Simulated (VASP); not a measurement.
Wanted: the native input for a VASP 6.6.1 run.

| Property | Result |
| --- | --- |
| Task | relaxation of cell and atoms |
| Functional | PBEsol |
| Potentials or basis | VASP PAW PBE potentials, release 64 (Ta_pv) |
| Cutoff | 600 eV |
| k mesh | 1 × 1 × 10 |
| Occupations | methfessel-paxton, width 0.15 eV |
| Spin | no spin polarisation |
| Dipole correction | no |
| Further INCAR settings | ALGO = Normal; EDIFF = 1e-06; IBRION = 2; EDIFFG = -0.03; NSW = 80; ISIF = 3 |

The structure of Ta lies in POSCAR:

```
Ta
1.0
   22.7091107600      0.0000000000      0.0000000000
    0.0000000000     22.7091107600      0.0000000000
    0.0000000000      0.0000000000      2.3772801000
Ta
4
Direct
    0.3186285300      0.8186285300      0.0000000000
    0.6813714700      0.1813714700      0.0000000000
    0.1813714700      0.3186285300      0.0000000000
    0.8186285300      0.6813714700      0.0000000000
```

One way to write it, as run:

INCAR

```
PREC     = Accurate       # precision mode
ENCUT    = 600            # plane-wave cutoff, eV
EDIFF    = 1E-6           # SCF threshold, eV
ISMEAR   = 1              # smearing method
SIGMA    = 0.15           # smearing width, eV
LREAL    = F              # projectors in reciprocal space
LASPH    = T              # aspherical terms in the spheres
NELM     = 100            # most SCF steps
ALGO     = Normal         # electronic algorithm
ISIF     = 3              # what is computed and relaxed
LWAVE    = F              # write WAVECAR
LCHARG   = F              # write CHGCAR
GGA      = PS             # functional
IBRION   = 2              # ionic algorithm
NSW      = 80             # ionic steps
EDIFFG   = -0.03          # ionic threshold
```

KPOINTS

```
Automatic mesh
0
Gamma
  1 1 10
```

Potentials or basis: VASP PAW PBE potentials, release 64 (Ta_pv).

Command:

```sh
$ cat potpaw_PBE.64/Ta_pv/POTCAR > POTCAR
$ mpirun -np 1 vasp_std > vasp.out
```

It gave:

```
Relaxed cell                          : a = 22.709 Å, b = 22.709 Å, c = 2.392 Å, α = 90.00°, β = 90.00°, γ = 90.00°
Space group after relaxing (to 0.1 Å) : P4/mbm (No. 127)
Energy gained by relaxing             : 1.5 meV/atom
Ionic steps                           : 3
```

Caveat: the highest band isn't always empty, so the run may have too few bands; the relaxation moved the vacuum too, so the length across it says nothing of the material.

Wall time 13 min on 1 thread of AMD EPYC 9R45 (Zen 5), on a shared host, peak memory 1.5 GiB.

A second look at the settings:

The output of the VASP run above holds a warning:

```
Your highest band is occupied at some k-points! Unless you are
performing a calculation for an insulator or semiconductor, without
unoccupied bands, you have included TOO FEW BANDS!! Please increase
the parameter NBANDS in file INCAR to ensure that the highest band
is unoccupied at all k-points. It is always recommended to include
a few unoccupied bands to accelerate the convergence of
molecular-dynamics runs (even for insulators or semiconductors),
since the presence of unoccupied bands improves wavefunction
prediction and helps to suppress 'band-crossings'.
```

With 26 bands the highest one wasn't always empty. A run without an empty band can't tell whether further states should be occupied, and if they should, its results are off.

The run was repeated with this line in the INCAR, all else as before:

```
NBANDS = 37
```

The warning no longer appears.

|  | first run | second run |
| --- | --- | --- |
| energy per atom, σ → 0 (eV) | -6.9243 | -6.9617 |
| relaxed length of the first cell vector (Å) | 22.709 | 22.707 |
| relaxed length of the third cell vector (Å) | 2.392 | 2.383 |

With the change the energy per atom falls by 0.0374 eV. As far as this setting goes, the second run's values are the better ones. The other settings and the input cell are as before, and weren't tested.

Both runs used VASP 6.6.1, the later one in a build with local bug fixes that don't change this comparison. The second took 18 min on one core of an Intel Xeon 6975P-C, on a shared host.
